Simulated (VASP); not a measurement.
Set up this calculation in VASP 6.6.1, as the native input.

| Quantity | Value |
| --- | --- |
| Task | evGW0 quasiparticle levels |
| Functional | PBE |
| Potentials or basis | VASP PAW PBE potentials, release 64 (Hf_sv_GW, O_GW) |
| Cutoff | 500 eV |
| k mesh | 4 × 4 × 4 |
| Occupations | gaussian, width 0.01 eV |
| Spin | no spin polarisation |
| GW scheme | evGW0 |
| GW iterations | 4 |
| Cutoff of the response function | 200 |
| Frequency points | 50 |
| Empty bands | 214 |
| Further INCAR settings | ALGO = EVGW0; EDIFF = 1e-08; NBANDS = 226 |

HfO2:

```
Hf O
1.0
     0.00000    2.55750    2.55750
     2.55750    0.00000    2.55750
     2.55750    2.55750    0.00000
Hf O
1 2
Direct
  0.00000 0.00000 0.00000
  0.75000 0.75000 0.75000
  0.25000 0.25000 0.25000
```

Measurements of this composition are mostly on another form, of space group No. 14.

These files were run (other wordings do the same):

POSCAR

```
HfO2
1.0
    0.0000000000      2.5575000000      2.5575000000
    2.5575000000      0.0000000000      2.5575000000
    2.5575000000      2.5575000000      0.0000000000
Hf O
1 2
Direct
    0.0000000000      0.0000000000      0.0000000000
    0.7500000000      0.7500000000      0.7500000000
    0.2500000000      0.2500000000      0.2500000000
```

INCAR.step1

```
SYSTEM = HfO2
  PREC = Accurate
  ENCUT = 500
  EDIFF = 1E-8
  ISMEAR = 0
  SIGMA = 0.01
  LREAL = .FALSE.
  LASPH = .TRUE.
  NELM = 80
  ALGO = Normal
  LWAVE = .TRUE.
  LCHARG = .FALSE.
  GGA = PE
  KPAR = 4
```

INCAR.step2

```
SYSTEM = HfO2
  PREC = Accurate
  ENCUT = 500
  EDIFF = 1E-8
  ISMEAR = 0
  SIGMA = 0.01
  LREAL = .FALSE.
  LASPH = .TRUE.
  NELM = 1
  ALGO = Exact
  LWAVE = .TRUE.
  LCHARG = .FALSE.
  GGA = PE
  NBANDS = 226
  LOPTICS = .TRUE.
  ISTART = 1
  KPAR = 4
```

INCAR.step3

```
SYSTEM = HfO2
  PREC = Accurate
  ENCUT = 500
  EDIFF = 1E-8
  ISMEAR = 0
  SIGMA = 0.01
  LREAL = .FALSE.
  LASPH = .TRUE.
  ALGO = EVGW0
  LWAVE = .FALSE.
  LCHARG = .FALSE.
  GGA = PE
  NELMGW = 4
  NBANDS = 226
  ENCUTGW = 200
  NOMEGA = 50
  PRECFOCK = Fast
  ISTART = 1
  NBANDSGW = 20
  KPAR = 4
```

KPOINTS

```
Automatic mesh
0
G
  4 4 4
  0 0 0
```

Potentials or basis: VASP PAW PBE potentials, release 64 (Hf_sv_GW, O_GW).

Run with:

```sh
$ cat potpaw_PBE.64/Hf_sv_GW/POTCAR potpaw_PBE.64/O_GW/POTCAR > POTCAR
$ cp INCAR.step1 INCAR
$ mpirun -np 4 vasp_std > vasp.out
$ cp INCAR.step2 INCAR
$ mpirun -np 4 vasp_std > vasp.out
$ cp INCAR.step3 INCAR
$ mpirun -np 4 vasp_std > vasp.out
```

It gave:

```json
{"Band gap on the k mesh, mean-field level": "3.72 eV, direct", "Quasiparticle gap": "5.45 eV", "Least direct quasiparticle gap": "5.45 eV"}
```

Caveat: the k mesh is coarse (spacing up to 0.53 Å⁻¹), so the values aren't converged; screening cutoff and mesh are small and nothing is extrapolated, so the quasiparticle values aren't converged; spin-orbit coupling is left out, which moves the levels of the heavy elements.

Run time: 3.8 min on 4 MPI ranks on Intel(R) Xeon(R) Platinum 8488C (Sapphire Rapids) (shared host), peak memory 0.42 GiB a rank.

A second look at the settings:

There is a fault in the input of the VASP run above. The frequency grid, with NOMEGA = 50 and OMEGAMAX left to VASP, is too coarse. By default VASP stretches the grid to reach the deepest valence level, and Hf_sv_GW holds deep semicore states, so few points are left for the transitions near the gap.

The run was repeated with these lines in the INCAR, and nothing else changed:

```
NOMEGA = 96
OMEGAMAX = 30
```

A third run, with NOMEGA = 192, tests whether that is enough.

|  | first run | second run | third run |
| --- | --- | --- | --- |
| quasiparticle gap (eV) | 5.45 | 5.31 | 5.30 |

The coarse grid made the gap 0.14 eV wider than the second run's. Refining further moves it by only 0.01 eV, so about 5.30 eV is the value to keep from these settings. The k mesh, the bands and the response cutoff are unchanged, so this says nothing about their convergence.

All runs used VASP 6.6.1, the later ones in a build with local bug fixes that don't change this comparison. The second took 31 min on one core of an Intel Xeon Platinum 8375C, on a shared host.
